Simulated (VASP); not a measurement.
# PbSe (Clausthalite) in VASP: notebook

The runs below take PbSe (Clausthalite) through single point, with PBE.

Program: VASP 6.6.1. These are calculated values, not measurements. Logs are shortened: lines on timing, memory, paths and dates and some standing lists are left out, and cuts for length are marked.

### Step 1. The cell of the first run

The cell holds a slab with vacuum, 4 atoms: a = 4.328 Å, b = 4.328 Å, c = 11.301 Å, α = 90.00°, β = 90.00°, γ = 60.00°.

### Step 2. Single point, PBE

Input file INCAR:

```
SYSTEM = PbSe
  PREC = Accurate
  ENCUT = 400
  EDIFF = 1E-6
  ISMEAR = -1
  SIGMA = 0.05
  LREAL = .FALSE.
  LASPH = .TRUE.
  NELM = 120
  ALGO = Normal
  ISIF = 2
  LWAVE = .FALSE.
  LCHARG = .FALSE.
  LDIPOL = .TRUE.
  IDIPOL = 3
  DIPOL = 0.5 0.5 0.500
  GGA = PE
  NBANDS = 28
  GGA_COMPAT = .FALSE.
  NELMDL = -8
```

Input file KPOINTS:

```
Automatic mesh
0
G
  4 4 1
  0 0 0
```

Input file POSCAR:

```
PbSe
1.0
    4.3284127397      0.0000000000      0.0000000000
    2.1642063698      3.7485153906      0.0000000000
    0.0000000000      0.0000000000     11.3012013042
Pb Se
2 2
Direct
    0.0000000000      0.0000000000      0.2654585047
    0.3333333333      0.3333333333      0.5781804984
    0.6666666667      0.6666666667      0.4218195016
    1.0000000000      1.0000000000      0.7345414953
```

Potentials or basis: VASP PAW PBE potentials, release 64 (Pb_d, Se).

Command:

```sh
cat potpaw_PBE.64/Pb_d/POTCAR potpaw_PBE.64/Se/POTCAR > POTCAR
mpirun -np 1 vasp_std > vasp.out
```

OUTCAR:

```text
SYSTEM = PbSe
   PREC = Accurate
   ENCUT = 400
   EDIFF = 1E-6
   ISMEAR = -1
   LREAL = .FALSE.
   LASPH = .TRUE.
   NELM = 120
   ISIF = 2
   GGA = PE
   NELMDL = -8

 ion  position               nearest neighbor table
   1  0.000  0.000  0.265-   3 3.06   3 3.06   3 3.06
   2  0.333  0.333  0.578-   3 3.06   3 3.06   3 3.06   4 3.06   4 3.06   4 3.06
   3  0.667  0.667  0.422-   2 3.06   2 3.06   2 3.06   1 3.06   1 3.06   1 3.06
   4  0.000  0.000  0.735-   2 3.06   2 3.06   2 3.06

  LATTYP: Found a hexagonal cell.
 ALAT       =     4.3284127396
 C/A-ratio  =     2.6109343041

  Lattice vectors:

 A1 = (  -2.1642063698,  -3.7485153906,   0.0000000000)
 A2 = (   4.3284127397,   0.0000000000,   0.0000000000)
 A3 = (   0.0000000000,   0.0000000000,  11.3012013042)

Analysis of symmetry for initial positions (statically):
=====================================================================
 Subroutine PRICEL returns:
 Original cell was already a primitive cell.

 Routine SETGRP: Setting up the symmetry group for a
 hexagonal supercell.

 Subroutine GETGRP returns: Found  6 space group operations
 (whereof  6 operations were pure point group operations)
 out of a pool of 24 trial point group operations.

The static configuration has the point symmetry C_3v.

Analysis of symmetry for dynamics (positions and initial velocities):
=====================================================================
 Subroutine PRICEL returns:
 Original cell was already a primitive cell.

 Routine SETGRP: Setting up the symmetry group for a
 hexagonal supercell.

 Subroutine GETGRP returns: Found  6 space group operations
 (whereof  6 operations were pure point group operations)
 out of a pool of 24 trial point group operations.

The dynamic configuration has the point symmetry C_3v.

 Subroutine INISYM returns: Found  6 space group operations
 (whereof  6 operations are pure point group operations),
 and found     1 'primitive' translations

----------------------------------------------------------------------------------------

                                     Primitive cell

  volume of cell :     183.3634

  direct lattice vectors                    reciprocal lattice vectors
     4.328412740  0.000000000  0.000000000     0.231031572 -0.133386140  0.000000000
     2.164206370  3.748515391  0.000000000     0.000000000  0.266772281  0.000000000
     0.000000000  0.000000000 11.301201304     0.000000000  0.000000000  0.088486168

  length of vectors
     4.328412740  4.328412740 11.301201304     0.266772281  0.266772281  0.088486168

  position of ions in fractional coordinates (direct lattice)
     0.000000000  0.000000000  0.265458505
     0.333333333  0.333333333  0.578180498
     0.666666667  0.666666667  0.421819502
     0.000000000  0.000000000  0.734541495

  ion indices of the primitive-cell ions
   primitive index   ion index
                 1           1
                 2           2
                 3           3
                 4           4

----------------------------------------------------------------------------------------

 KPOINTS: Automatic mesh

Automatic generation of k-mesh.
 Grid dimensions read from file:
 generate k-points for:    4    4    1

 Generating k-lattice:

  Cartesian coordinates                     Fractional coordinates (reciprocal lattice)
     0.057757893 -0.033346535  0.000000000     0.250000000 -0.000000000  0.000000000
     0.000000000  0.066693070  0.000000000     0.000000000  0.250000000  0.000000000
     0.000000000  0.000000000  0.088486168     0.000000000  0.000000000  1.000000000

  Length of vectors
     0.066693070  0.066693070  0.088486168

  Shift w.r.t. Gamma in fractional coordinates (k-lattice)
     0.000000000  0.000000000  0.000000000

 Subroutine IBZKPT returns following result:
 ===========================================

 Found      4 irreducible k-points:

 Following reciprocal coordinates:
            Coordinates               Weight
  0.000000  0.000000  0.000000      1.000000
  0.250000  0.000000  0.000000      6.000000
  0.500000  0.000000  0.000000      3.000000
  0.500000  0.250000  0.000000      6.000000
   k-points           NKPTS =      4   k-points in BZ     NKDIM =      4   number of bands    NBANDS=     28
   number of dos      NEDOS =    301   number of ions     NIONS =      4
   total plane-waves  NPLWV =  62720
   dimension x,y,z NGX =    28 NGY =   28 NGZ =   80
   dimension x,y,z NGXF=    56 NGYF=   56 NGZF=  160
   ions per type =               2   2
   NGX,Y,Z   is equivalent  to a cutoff of  10.75, 10.75, 11.77 a.u.
   NGXF,Y,Z  is equivalent  to a cutoff of  21.51, 21.51, 23.54 a.u.
 SYSTEM =  PbSe
   PREC   = accura    normal or accurate (medium, high low for compatibility)
   ISTART =      0    job   : 0-new  1-cont  2-samecut
   ICHARG =      2    charge: 1-file 2-atom 10-const
   ISPIN  =      1    spin polarized calculation?
   LNONCOLLINEAR =      F non collinear calculations
   LSORBIT =      F    spin-orbit coupling
   LASPH  =      T    aspherical Exc in radial PAW
   ENCUT  =  400.0 eV  29.40 Ry    5.42 a.u.   7.06  7.06 18.43*2*pi/ulx,y,z
   NELM   =    120;   NELMIN=  2; NELMDL= -8     # of ELM steps
   EDIFF  = 0.1E-05   stopping-criterion for ELM
   LREAL  =      F    real-space projection
   EDIFFG = 0.1E-04   stopping-criterion for IOM
   NSW    =      0    number of steps for IOM
   IBRION =     -1    ionic relax: 0-MD 1-quasi-New 2-CG
   NFREE  =      0    steps in history (QN), initial steepest desc. (CG)
   ISIF   =      2    stress and relaxation
   ISYM   =      2    0-nonsym 1-usesym 2-fastsym
   POTIM  = 0.5000    time-step for ionic-motion
   TEBEG  =    0.0;   TEEND  =   0.0 temperature during run
   PSTRESS=    0.0 pullay stress
   NELECT =      40.0000    total number of electrons
   NUPDOWN=      -1.0000    fix difference up-down
   EMIN   =  10.00;   EMAX   =-10.00  energy-range for DOS
   EFERMI =   0.00;   METHOD = LEGACY
   ISMEAR =    -1;   SIGMA  =   0.05  broadening in eV -4-tet -1-fermi 0-gaus
   EFERMI_NEDOS =   21; number of points for ismear=-14 and -15
   IALGO  =     38    algorithm
   IMIX   =      4    mixing-type and parameters
     AMIX     =   0.40;   BMIX     =  1.00
     AMIX_MAG =   1.60;   BMIX_MAG =  1.00
  volume/ion in A,a.u.               =      45.84       309.35
  Fermi-wavevector in a.u.,A,eV,Ry     =   0.985502  1.862328 13.214159  0.971213
  Thomas-Fermi vector in A             =   2.116813
   LORBIT       =      0    0 simple, 1 ext, 2 COOP (PROOUT), +10 PAW based schemes
   GGA     = PE    functional components
   LHFCALC =     F    Hartree Fock is set to
   AEXX    =    0.0000 exact exchange contribution
   IVDW    =     0    specifies the selected vdW correction
   LEPSILON=     F    determine dielectric tensor
   LRPA    =     F    only Hartree local field effects (RPA)
 non-spin polarized calculation
  energy-cutoff  :      400.00
  volume of cell :      183.36
 maximum number of plane-waves:      3348
   NGX = 15   NGY = 15   NGZ = 37

 number of electron      40.0000000 magnetization

 dipolmoment           0.000000      0.000000      0.299042 electrons x Angstroem

 Free energy of the ion-electron system (eV)
  ---------------------------------------------------
  ext. energy  EPLUGINS =         0.00000000
  ---------------------------------------------------
  free energy    TOTEN  =       -14.79494887 eV

  energy without entropy =      -14.79095632  energy(sigma->0) =      -14.79295259

 E-fermi :   1.4173     XC(G=0):  -7.0393

 val. band max:        1.2482746355   @ k =   0.0000   0.0000   0.0000
 cond. band min:       1.6149583452   @ k =   0.5000   0.0000   0.0000
 fundamental gap:      0.3666837097
 Fermi energy:         1.4172568815

 k-point     1 :       0.0000    0.0000    0.0000
  band No.  band energies     occupation
      1     -16.1937      2.00000
      2     -16.1937      2.00000
      3     -16.1717      2.00000
      4     -16.1617      2.00000
      5     -16.1617      2.00000
      6     -14.9951      2.00000
      7     -14.9951      2.00000
      8     -14.9653      2.00000
      9     -14.9564      2.00000
     10     -14.9564      2.00000
     11     -12.3684      2.00000
     12     -10.2217      2.00000
     13      -7.4291      2.00000
     14      -5.4900      2.00000
     15      -0.8653      2.00000
     16      -0.8653      2.00000
     17      -0.3955      2.00000
     18       0.9921      1.99959
     19       1.2483      1.93412
     20       1.2483      1.93412
     21       1.6486      0.01939
     22       3.4497      0.00000
     23       3.4497      0.00000
     24       3.9748      0.00000
     25       5.3384      0.00000
     26       5.3384      0.00000
     27       5.9509      0.00000
     28       7.6789      0.00000

 k-point     2 :       0.2500    0.0000    0.0000
  band No.  band energies     occupation
      1     -16.2050      2.00000
      2     -16.1777      2.00000
      3     -16.1744      2.00000
      4     -16.1630      2.00000
      5     -16.1606      2.00000
      6     -15.0251      2.00000
      7     -14.9809      2.00000
      8     -14.9692      2.00000
      9     -14.9547      2.00000
     10     -14.9528      2.00000
     11     -12.0269      2.00000
     12      -9.9785      2.00000
     13      -7.2561      2.00000
     14      -5.9395      2.00000
     15      -1.9403      2.00000
     16      -1.3345      2.00000
     17      -0.9808      2.00000
     18       0.2142      2.00000
     19       0.8647      1.99997
     20       0.9412      1.99985
     21       2.1634      0.00000
     22       2.7560      0.00000
     23       3.5100      0.00000
     24       4.7493      0.00000
     25       5.3770      0.00000
     26       5.5307      0.00000
     27       6.2758      0.00000
     28       7.0824      0.00000

 k-point     3 :       0.5000    0.0000    0.0000
  band No.  band energies     occupation
      1     -16.2201      2.00000
      2     -16.1833      2.00000
      3     -16.1695      2.00000
      4     -16.1565      2.00000
      5     -16.1490      2.00000
      6     -15.0581      2.00000
      7     -14.9768      2.00000
      8     -14.9749      2.00000
      9     -14.9447      2.00000
     10     -14.9398      2.00000
     11     -11.6071      2.00000
     12      -9.7078      2.00000
     13      -7.3562      2.00000
     14      -6.1426      2.00000
     15      -2.9221      2.00000
     16      -1.7089      2.00000
     17      -1.3937      2.00000
     18      -0.2355      2.00000
     19       0.5612      2.00000
     20       0.6651      2.00000
     21       1.6150      0.03763
     22       3.0240      0.00000
     23       3.2984      0.00000
     24       4.6934      0.00000
     25       5.9043      0.00000
     26       5.9135      0.00000
     27       6.0769      0.00000
     28       7.3286      0.00000

 k-point     4 :       0.5000    0.2500    0.0000
  band No.  band energies     occupation
      1     -16.2110      2.00000
      2     -16.1764      2.00000
      3     -16.1749      2.00000
      4     -16.1660      2.00000
      5     -16.1501      2.00000
      6     -15.0376      2.00000
      7     -14.9940      2.00000
      8     -14.9669      2.00000
      9     -14.9557      2.00000
     10     -14.9407      2.00000
     11     -11.6150      2.00000
     12      -9.7064      2.00000
     13      -7.2126      2.00000
     14      -6.3115      2.00000
     15      -2.5401      2.00000
     16      -2.0799      2.00000
     17      -1.6394      2.00000
     18       0.0080      2.00000
     19       0.1887      2.00000
     20       0.8573      1.99997
     21       1.8823      0.00018
     22       2.9639      0.00000
     23       3.1407      0.00000
     24       5.0841      0.00000
     25       5.5740      0.00000
     26       5.8302      0.00000
     27       6.8508      0.00000
     28       7.8979      0.00000

------------------------ aborting loop because EDIFF is reached ----------------------------------------

 vacuum level on the upper side and lower side of the slab       (xc-potential included)         0.616        -3.646

  FORCE on cell =-STRESS in cart. coord.  units (eV):
  Direction    XX          YY          ZZ          XY          YZ          ZX
  --------------------------------------------------------------------------------------
  -------------------------------------------------------------------------------------
  Total       -2.6874828     -2.6874828     -2.6386649      0.0000000      0.0000000     -0.0000000
  in kB      -23.4824655    -23.4824655    -23.0559089      0.0000000      0.0000000     -0.0000000
  external PRESSURE =     -23.3402800 kB  Pullay stress =       0.0000000 kB

 VOLUME and BASIS-vectors are now :
 -----------------------------------------------------------------------------
  energy-cutoff  :      400.00
  volume of cell :      183.36
      direct lattice vectors                 reciprocal lattice vectors
     4.328412740  0.000000000  0.000000000     0.231031572 -0.133386140  0.000000000
     2.164206370  3.748515391  0.000000000     0.000000000  0.266772281  0.000000000
     0.000000000  0.000000000 11.301201304     0.000000000  0.000000000  0.088486168

 POSITION                                       TOTAL-FORCE (eV/Angst)
 -----------------------------------------------------------------------------------
      0.00000      0.00000      3.00000        -0.000000     -0.000000      0.914730
      2.16421      1.24951      6.53413         0.000000      0.000000      2.262964
      4.32841      2.49901      4.76707        -0.000000     -0.000000     -1.742376
      0.00000      0.00000      8.30120        -0.000000     -0.000000     -1.435318
 -----------------------------------------------------------------------------------
    total drift:                               -0.000001     -0.000000      0.054420

  FREE ENERGIE OF THE ION-ELECTRON SYSTEM (eV)
  ---------------------------------------------------
  free  energy   TOTEN  =       -14.7949488698 eV

  energy  without entropy=      -14.7909563175  energy(sigma->0) =      -14.79295259

 vacuum level on the upper side and lower side of the slab         6.646         2.214
```

It took 53 s on 1 thread of Intel Xeon 8259CL, shared host; peak memory 0.24 GiB.

Results:

| Quantity | Value |
| --- | --- |
| Free energy | -14.7949 eV |
| Largest force | 2.263 eV/Å |
| Band gap on the k mesh | 0.37 eV, indirect (least direct gap 0.40 eV) |

Forces in eV/Å, atoms in the order of the input:
```
Pb   0.000  0.000  0.915
Pb   0.000  0.000  2.263
Se   0.000  0.000 -1.742
Se   0.000  0.000 -1.435
```

Caveat: spin-orbit coupling is left out, which moves the levels of the heavy elements.

(Continued in part 2 of 2.)

Refining the calculation:

The output of one of the VASP runs behind these results (PbSe, PBE, 4×4×1 mesh) holds a warning:

```
The minimum charge density times volume of the cell along the axis
of the dipole correction is larger 1E-1, which could mean that your
workfunction is not accurate as there is no field free region in
your cell. Please consider either increasing the size of your cell
along the dipole correction (vacuum dimension) or perhaps
increasing the precision of your calculation.
```

The vacuum is too thin. The density hasn't died away where the dipole correction puts its step in the potential, so the correction isn't reliable.

The run was repeated with 8 Å more vacuum around the slab, and nothing else changed.

The warning no longer appears.

|  | first run | second run |
| --- | --- | --- |
| dipole moment along the normal (e·Å) | 0.299 | 0.272 |
| gap on the k mesh (eV) | 0.37 | 0.37 |
| energy per atom, σ → 0 (eV) | -3.6982 | -3.7004 |
| largest force on an atom (eV/Å) | 2.263 | 2.265 |

With the change the dipole moment falls by 0.027 e·Å and the energy per atom falls by 0.0022 eV. As far as this setting goes, the second run's values are the better ones. The other settings are as before, and weren't tested. The second run is a new one, and none of those above.

Both runs used VASP 6.6.1, the later one in a build with local bug fixes that don't change this comparison. The second took 35 s on one core of an Intel Xeon 6975P-C, on a shared host.
